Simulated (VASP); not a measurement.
# GaN (Fm-3m) in VASP: notebook

The runs below take GaN through G0W0 quasiparticle levels, with LDA, PBE.

All numbers are computed with VASP 6.6.1; they aren't measurements. Logs are shortened: lines on timing, memory, paths and dates and some standing lists are left out, and cuts for length are marked.

**1. The cell of the first run**

The structure is cubic, space group Fm-3m (No. 225). Conventional cell: a = 4.217 Å, b = 4.217 Å, c = 4.217 Å, α = 90.00°, β = 90.00°, γ = 90.00°. Within 2.8 Å of Ga (site symmetry m-3m) lie 6 N at 2.11 Å. Within 2.8 Å of N (site symmetry m-3m) lie 6 Ga at 2.11 Å.

**2. G0W0 quasiparticle levels, LDA**

POSCAR reads:

```
GaN
1.0
    0.0000000000      2.1085153689      2.1085153689
    2.1085153689      0.0000000000      2.1085153689
    2.1085153689      2.1085153689      0.0000000000
Ga N
1 1
Direct
    0.5000000000      0.5000000000      0.5000000000
    0.0000000000      0.0000000000      0.0000000000
```

INCAR.step1 reads:

```
  PREC = Accurate
  ENCUT = 500
  EDIFF = 1E-8
  ISMEAR = 0
  SIGMA = 0.01
  LREAL = False
  LASPH = True
  NELM = 60
  ALGO = Normal
  LWAVE = True
  LCHARG = False
```

INCAR.step2 reads:

```
  PREC = Accurate
  ENCUT = 500
  EDIFF = 1E-8
  ISMEAR = 0
  SIGMA = 0.01
  LREAL = False
  LASPH = True
  NELM = 1
  ALGO = Exact
  LWAVE = True
  LCHARG = False
  NBANDS = 39
  LOPTICS = True
  ISTART = 1
```

INCAR.step3 reads:

```
  PREC = Accurate
  ENCUT = 500
  EDIFF = 1E-8
  ISMEAR = 0
  SIGMA = 0.01
  LREAL = False
  LASPH = True
  ALGO = EVGW0
  LWAVE = False
  LCHARG = False
  NELMGW = 1
  NBANDS = 39
  ENCUTGW = 60
  NOMEGA = 48
  PRECFOCK = Fast
  ISTART = 1
  NBANDSGW = 17
```

KPOINTS reads:

```
regular mesh
0
Gamma
  6 6 6
```

Potentials or basis: VASP PAW LDA potentials, release 64 (Ga_d_GW, N_GW).

Started as:

```console
$ cat potpaw_LDA.64/Ga_d_GW/POTCAR potpaw_LDA.64/N_GW/POTCAR > POTCAR
$ cp INCAR.step1 INCAR
$ mpirun -np 1 vasp_std > vasp.out
$ cp INCAR.step2 INCAR
$ mpirun -np 1 vasp_std > vasp.out
$ cp INCAR.step3 INCAR
$ mpirun -np 1 vasp_std > vasp.out
```

OUTCAR:

```text
PREC = Accurate
   ENCUT = 500
   EDIFF = 1E-8
   ISMEAR = 0
   LREAL = False
   LASPH = True
   NELMGW = 1
   ENCUTGW = 60
   PRECFOCK = Fast
   ISTART = 1

 ion  position               nearest neighbor table
   1  0.500  0.500  0.500-   2 2.11   2 2.11   2 2.11   2 2.11   2 2.11   2 2.11
   2  0.000  0.000  0.000-   1 2.11   1 2.11   1 2.11   1 2.11   1 2.11   1 2.11

  LATTYP: Found a face centered cubic cell.
 ALAT       =     4.2170307378

  Lattice vectors:

 A1 = (   0.0000000000,   2.1085153689,   2.1085153689)
 A2 = (   2.1085153689,   0.0000000000,   2.1085153689)
 A3 = (   2.1085153689,   2.1085153689,   0.0000000000)

Analysis of symmetry for initial positions (statically):
=====================================================================
 Subroutine PRICEL returns:
 Original cell was already a primitive cell.

 Routine SETGRP: Setting up the symmetry group for a
 face centered cubic supercell.

 Subroutine GETGRP returns: Found 48 space group operations
 (whereof 48 operations were pure point group operations)
 out of a pool of 48 trial point group operations.

The static configuration has the point symmetry O_h .

Analysis of symmetry for dynamics (positions and initial velocities):
=====================================================================
 Subroutine PRICEL returns:
 Original cell was already a primitive cell.

 Routine SETGRP: Setting up the symmetry group for a
 face centered cubic supercell.

 Subroutine GETGRP returns: Found 48 space group operations
 (whereof 48 operations were pure point group operations)
 out of a pool of 48 trial point group operations.

The dynamic configuration has the point symmetry O_h .

 Subroutine INISYM returns: Found 48 space group operations
 (whereof 48 operations are pure point group operations),
 and found     1 'primitive' translations

----------------------------------------------------------------------------------------

                                     Primitive cell

  volume of cell :      18.7482

  direct lattice vectors                    reciprocal lattice vectors
     0.000000000  2.108515369  2.108515369    -0.237133676  0.237133676  0.237133676
     2.108515369  0.000000000  2.108515369     0.237133676 -0.237133676  0.237133676
     2.108515369  2.108515369  0.000000000     0.237133676  0.237133676 -0.237133676

  length of vectors
     2.981891031  2.981891031  2.981891031     0.410727575  0.410727575  0.410727575

  position of ions in fractional coordinates (direct lattice)
     0.500000000  0.500000000  0.500000000
     0.000000000  0.000000000  0.000000000

  ion indices of the primitive-cell ions
   primitive index   ion index
                 1           1
                 2           2

----------------------------------------------------------------------------------------

 KPOINTS: regular mesh

Automatic generation of k-mesh.
 Grid dimensions read from file:
 generate k-points for:    6    6    6

 Generating k-lattice:

  Cartesian coordinates                     Fractional coordinates (reciprocal lattice)
    -0.039522279  0.039522279  0.039522279     0.166666667  0.000000000  0.000000000
     0.039522279 -0.039522279  0.039522279     0.000000000  0.166666667  0.000000000
     0.039522279  0.039522279 -0.039522279     0.000000000  0.000000000  0.166666667

  Length of vectors
     0.068454596  0.068454596  0.068454596

  Shift w.r.t. Gamma in fractional coordinates (k-lattice)
     0.000000000  0.000000000  0.000000000

 Subroutine IBZKPT returns following result:
 ===========================================

 Found     16 irreducible k-points:

 Following reciprocal coordinates:
            Coordinates               Weight
  0.000000  0.000000  0.000000      1.000000
  0.166667  0.000000  0.000000      8.000000
  0.333333  0.000000  0.000000      8.000000
  0.500000  0.000000  0.000000      4.000000
  0.166667  0.166667  0.000000      6.000000
  0.333333  0.166667  0.000000     24.000000
[... 8 lines left out ...]
 -0.333333  0.333333  0.166667     24.000000
 -0.333333  0.500000  0.166667     12.000000
   k-points           NKPTS =     16   k-points in BZ     NKDIM =    216   number of bands    NBANDS=     39
   number of dos      NEDOS =    301   number of ions     NIONS =      2
   total plane-waves  NPLWV =  13824
   dimension x,y,z NGX =    24 NGY =   24 NGZ =   24
   dimension x,y,z NGXF=    48 NGYF=   48 NGZF=   48
   ions per type =               1   1
   NGX,Y,Z   is equivalent  to a cutoff of  13.38, 13.38, 13.38 a.u.
   NGXF,Y,Z  is equivalent  to a cutoff of  26.76, 26.76, 26.76 a.u.
 SYSTEM =  unknown system
   PREC   = accura    normal or accurate (medium, high low for compatibility)
   ISTART =      1    job   : 0-new  1-cont  2-samecut
   ICHARG =      0    charge: 1-file 2-atom 10-const
   ISPIN  =      1    spin polarized calculation?
   LNONCOLLINEAR =      F non collinear calculations
   LSORBIT =      F    spin-orbit coupling
   LASPH  =      T    aspherical Exc in radial PAW
   ENCUT  =  500.0 eV  36.75 Ry    6.06 a.u.   5.44  5.44  5.44*2*pi/ulx,y,z
   NELM   =     60;   NELMIN=  2; NELMDL=  0     # of ELM steps
   EDIFF  = 0.1E-07   stopping-criterion for ELM
   LREAL  =      F    real-space projection
   EDIFFG = 0.1E-06   stopping-criterion for IOM
   NSW    =      0    number of steps for IOM
   IBRION =     -1    ionic relax: 0-MD 1-quasi-New 2-CG
   NFREE  =      0    steps in history (QN), initial steepest desc. (CG)
   ISIF   =      0    stress and relaxation
   ISYM   =      3    0-nonsym 1-usesym 2-fastsym
   POTIM  = 0.5000    time-step for ionic-motion
   TEBEG  =    0.0;   TEEND  =   0.0 temperature during run
   PSTRESS=    0.0 pullay stress
   NELECT =      18.0000    total number of electrons
   NUPDOWN=      -1.0000    fix difference up-down
   EMIN   =  10.00;   EMAX   =-10.00  energy-range for DOS
   EFERMI =   0.00;   METHOD = LEGACY
   ISMEAR =     0;   SIGMA  =   0.01  broadening in eV -4-tet -1-fermi 0-gaus
   EFERMI_NEDOS =   21; number of points for ismear=-14 and -15
   IALGO  =     38    algorithm
   IMIX   =      4    mixing-type and parameters
     AMIX     =   0.40;   BMIX     =  1.00
     AMIX_MAG =   1.60;   BMIX_MAG =  1.00
  volume/ion in A,a.u.               =       9.37        63.26
  Fermi-wavevector in a.u.,A,eV,Ry     =   1.615024  3.051952 35.488097  2.608302
  Thomas-Fermi vector in A             =   2.709838
   LORBIT       =      0    0 simple, 1 ext, 2 COOP (PROOUT), +10 PAW based schemes
   GGA     = CA    functional components
   LHFCALC =     T    Hartree Fock is set to
   PRECFOCK=fast      Normal, Fast or Accurate (Low or Medium for compatibility)
   ENCUT4O =  -1.0   cutoff for four orbital integrals eV
   NKREDX  =     1    reduce k-point grid by
   NKREDY  =     1    reduce k-point grid by
   NKREDZ  =     1    reduce k-point grid by
   AEXX    =    1.0000 exact exchange contribution
   HFSCREEN=    0.0000 screening length (either q_TF or 0.3 A-1)
   HFSCREENC=   0.0000 screening length for correlation (either q_TF or 0.3 A-1)
   ENCUTFOCK=  -1.0 apply spherical cutoff to Coloumb kernel
   IVDW    =     0    specifies the selected vdW correction
   LEPSILON=     F    determine dielectric tensor
   LRPA    =     F    only Hartree local field effects (RPA)
   LRPAFORCE           =     F    calculate RPA forces
   ENCUTGW             =  60.0    cutoff for response function in eV
   ENCUTGWSOFT         =  48.0    soft cutoff for Coulomb kernel in GW response function in eV
   ENCUTLF             =  -1.0    cutoff for local field effects
   NELMGW              =     1    number of iterations in solving QP/BSE equation
   NELMHF              =     1    number of iterations in the inner HF iteration
   NKREDLFX            =     1    NKREDLFY  =   1   NKREDLFZ  =   1
 non-spin polarized calculation
 Gauss-broadening in eV      SIGMA  =   0.01
  energy-cutoff  :      500.00
  volume of cell :       18.75
 maximum number of plane-waves:       531
 NGX is ok and might be reduce to    24
  NGX = 14; NGY = 14; NGZ = 14
   NGX = 11   NGY = 11   NGZ = 11
 maximum number of plane-waves:        22
 NGX is ok and might be reduce to    10

 QP shifts <psi_nk| G(iteration)W_0 |psi_nk>: iteration 1
 for sc-GW calculations column KS-energies equals QP-energies in previous step
 and V_xc(KS)=  KS-energies - (<T + V_ion + V_H > + <T+V_H+V_ion>^1  + <V_x>^1)

 k-point   1 :       0.0000    0.0000    0.0000
  band No.  KS-energies  QP-energies   sigma(KS)   V_xc(KS)     V^pw_x(r,r')   Z            occupation Imag(sigma)

      1      -9.7326     -10.3607     -15.4697     -14.5731     -24.2300       0.7004       2.0000       1.3909
      2      -6.6483     -10.3503     -26.8385     -21.8103     -34.9419       0.7363       2.0000       0.2122
      3      -6.6483     -10.3503     -26.8385     -21.8103     -34.9419       0.7363       2.0000       0.2122
      4      -6.6483     -10.3503     -26.8385     -21.8103     -34.9419       0.7363       2.0000       0.2122
      5      -6.5488     -10.3883     -27.1981     -22.0047     -35.4192       0.7393       2.0000       0.2688
      6      -6.5488     -10.3883     -27.1981     -22.0047     -35.4192       0.7393       2.0000       0.2688
[... 9 lines left out ...]
     16      23.1390      24.6979     -11.3684     -13.3914      -4.5875       0.7706       0.0000      -0.5564
     17      23.5348      24.2413      -8.9128      -9.8085      -2.5925       0.7887       0.0000      -0.3313

 k-point   2 :       0.1667    0.0000    0.0000
  band No.  KS-energies  QP-energies   sigma(KS)   V_xc(KS)     V^pw_x(r,r')   Z            occupation Imag(sigma)

      1      -9.1878      -9.8039     -15.5972     -14.7167     -24.2542       0.6997       2.0000       1.3213
      2      -6.6669     -10.3474     -26.7477     -21.7487     -34.8507       0.7362       2.0000       0.2181
      3      -6.6441     -10.3718     -26.8965     -21.8361     -35.0537       0.7367       2.0000       0.2378
      4      -6.6441     -10.3718     -26.8965     -21.8361     -35.0537       0.7367       2.0000       0.2378
      5      -6.5586     -10.3477     -27.0923     -21.9599     -35.2773       0.7383       2.0000       0.2487
      6      -6.5586     -10.3477     -27.0923     -21.9599     -35.2773       0.7383       2.0000       0.2487
[... 9 lines left out ...]
     16      23.9295      24.9729     -11.5275     -12.8307      -5.6868       0.8007       0.0000      -0.3942
     17      29.0636      30.0855     -10.1805     -11.4495      -3.6082       0.8053       0.0000      -0.7244

 k-point   3 :       0.3333    0.0000    0.0000
  band No.  KS-energies  QP-energies   sigma(KS)   V_xc(KS)     V^pw_x(r,r')   Z            occupation Imag(sigma)

      1      -7.7542      -8.5066     -16.5361     -15.4674     -24.9144       0.7041       2.0000       1.1028
      2      -6.7467     -10.4312     -26.7500     -21.7311     -34.9897       0.7341       2.0000       0.2748
      3      -6.7467     -10.4312     -26.7500     -21.7311     -34.9897       0.7341       2.0000       0.2748
      4      -6.6915     -10.1506     -26.0112     -21.3055     -34.1323       0.7351       2.0000       0.2808
      5      -6.4669     -10.2459     -27.1560     -22.0357     -35.2956       0.7380       2.0000       0.2231
      6      -6.4669     -10.2459     -27.1560     -22.0357     -35.2956       0.7380       2.0000       0.2231
[... 9 lines left out ...]
     16      26.8908      28.0439     -11.5917     -13.0366      -5.3379       0.7981       0.0000      -0.5894
     17      33.4458      34.8904     -10.5321     -12.3191      -3.3583       0.8084       0.0000      -1.2576

 k-point   4 :       0.5000    0.0000    0.0000
  band No.  KS-energies  QP-energies   sigma(KS)   V_xc(KS)     V^pw_x(r,r')   Z            occupation Imag(sigma)

      1      -6.8584     -10.3340     -25.8901     -21.1528     -33.9619       0.7337       2.0000       0.2740
      2      -6.8034     -10.4540     -26.6417     -21.6624     -34.9030       0.7331       2.0000       0.2845
      3      -6.8034     -10.4540     -26.6417     -21.6624     -34.9030       0.7331       2.0000       0.2845
      4      -6.4590      -7.1084     -16.9406     -16.0284     -25.2710       0.7119       2.0000       1.0128
      5      -6.4136     -10.2088     -27.2291     -22.0944     -35.3653       0.7391       2.0000       0.2196
      6      -6.4136     -10.2088     -27.2291     -22.0944     -35.3653       0.7391       2.0000       0.2196
[... 205 lines left out ...]
      2      -6.7207     -10.3725     -26.6021     -21.6393     -34.6944       0.7358       2.0000       0.2226
      3      -6.6571     -10.3452     -26.7464     -21.7366     -34.9344       0.7362       2.0000       0.2654
      4      -6.5326     -10.2287     -26.8150     -21.7991     -34.9810       0.7369       2.0000       0.2613
      5      -6.4445     -10.2024     -27.1223     -22.0309     -35.2321       0.7381       2.0000       0.2106
      6      -5.2741      -7.4679     -21.9835     -19.0019     -29.8517       0.7358       2.0000       0.5906
[... 9 lines left out ...]
     16      31.6183      32.9630     -10.7205     -12.3934      -3.9308       0.8038       0.0000      -0.9843
     17      34.3164      36.0528     -10.8596     -12.9589      -4.1506       0.8271       0.0000      -1.2132

 k-point  15 :      -0.3333    0.3333    0.1667
  band No.  KS-energies  QP-energies   sigma(KS)   V_xc(KS)     V^pw_x(r,r')   Z            occupation Imag(sigma)

      1      -7.7919     -10.2461     -22.9284     -19.4744     -31.5764       0.7105       2.0000       0.5901
      2      -6.7154     -10.3558     -26.5613     -21.6126     -34.7131       0.7356       2.0000       0.2569
      3      -6.6234     -10.3399     -26.8576     -21.8116     -35.0660       0.7365       2.0000       0.2661
      4      -6.6169     -10.2840     -26.7062     -21.7271     -34.7999       0.7365       2.0000       0.2246
      5      -6.3950     -10.1766     -27.2113     -22.0951     -35.3269       0.7391       2.0000       0.2107
      6      -4.2634      -6.1565     -21.6584     -19.0854     -29.4933       0.7358       2.0000       0.5909
[... 9 lines left out ...]
     16      33.2721      34.7044     -10.6143     -12.3718      -3.7576       0.8150       0.0000      -1.1246
     17      34.9955      36.6848     -11.2493     -13.2747      -4.6339       0.8341       0.0000      -1.2399

 k-point  16 :      -0.3333    0.5000    0.1667
  band No.  KS-energies  QP-energies   sigma(KS)   V_xc(KS)     V^pw_x(r,r')   Z            occupation Imag(sigma)

      1      -8.0321     -10.4494     -22.8282     -19.4089     -31.5465       0.7070       2.0000       0.5987
      2      -6.7464     -10.3886     -26.5545     -21.6014     -34.6419       0.7353       2.0000       0.2230
      3      -6.5646     -10.3442     -27.0665     -21.9406     -35.3247       0.7374       2.0000       0.2827
      4      -6.5144     -10.2248     -26.9130     -21.8786     -35.0130       0.7370       2.0000       0.2197
      5      -6.3588     -10.1537     -27.2610     -22.1362     -35.3753       0.7405       2.0000       0.2083
      6      -3.5175      -5.4829     -22.2838     -19.6263     -30.0271       0.7396       2.0000       0.5324
[... 9 lines left out ...]
     16      34.7610      36.5352     -12.7377     -14.8335      -5.9667       0.8466       0.0000      -1.5065
     17      36.5875      38.6145     -12.5003     -14.9484      -5.0908       0.8280       0.0000      -1.8041
```

It took 2.6 min on 1 thread of AMD EPYC 9R45 (Zen 5), shared host; peak memory 0.22 GiB.

What came out:

| Item | Value |
| --- | --- |
| Quasiparticle gap | 1.43 eV |
| Least direct quasiparticle gap | 3.60 eV |
| Band gap of the starting levels on the mesh | 0.44 eV |
| Least direct gap of the starting levels on the mesh | 2.91 eV |

Caveat: the k points lie up to 0.43 Å⁻¹ apart; screening cutoff and mesh are small and nothing is extrapolated, so the quasiparticle values aren't converged.

(Part 1 of 2 ends here.)

A second look at the settings:

The output of one of the VASP runs behind these results (GaN, GW on LDA, 6×6×6 mesh) holds a warning:

```
Automatic setting of frequency mesh for GW failed. Frequency mesh
properly not suitable for determining QP energies. Consider
increasing number of kpoints.
```

The frequency grid, with NOMEGA = 48 and OMEGAMAX left to VASP, is too coarse for a Kohn–Sham gap of 0.44 eV. The warning speaks of k-points, but it appears when OMEGAMAX/NOMEGA is more than about half the Kohn–Sham gap, and a denser frequency grid ends it on the same k mesh.

The run was repeated with these lines in the INCAR, all else as before:

```
NOMEGA = 160
OMEGAMAX = 30
```

The warning no longer appears. A third run, with NOMEGA = 256, tests whether that is enough.

|  | first run | second run | third run |
| --- | --- | --- | --- |
| quasiparticle gap (eV) | 1.43 | 1.45 | 1.44 |
| least direct quasiparticle gap (eV) | 3.60 | 3.58 | 3.58 |

Here the coarse grid did little harm: the three values of the gap lie within 0.02 eV, and those of the direct gap within 0.02 eV. That could only be known by checking. The k mesh, the bands and the response cutoff are unchanged, so this says nothing about their convergence.

All runs used VASP 6.6.1, the later ones in a build with local bug fixes that don't change this comparison. The second took 167 s on one core of an Intel Xeon Platinum 8375C, on a shared host.
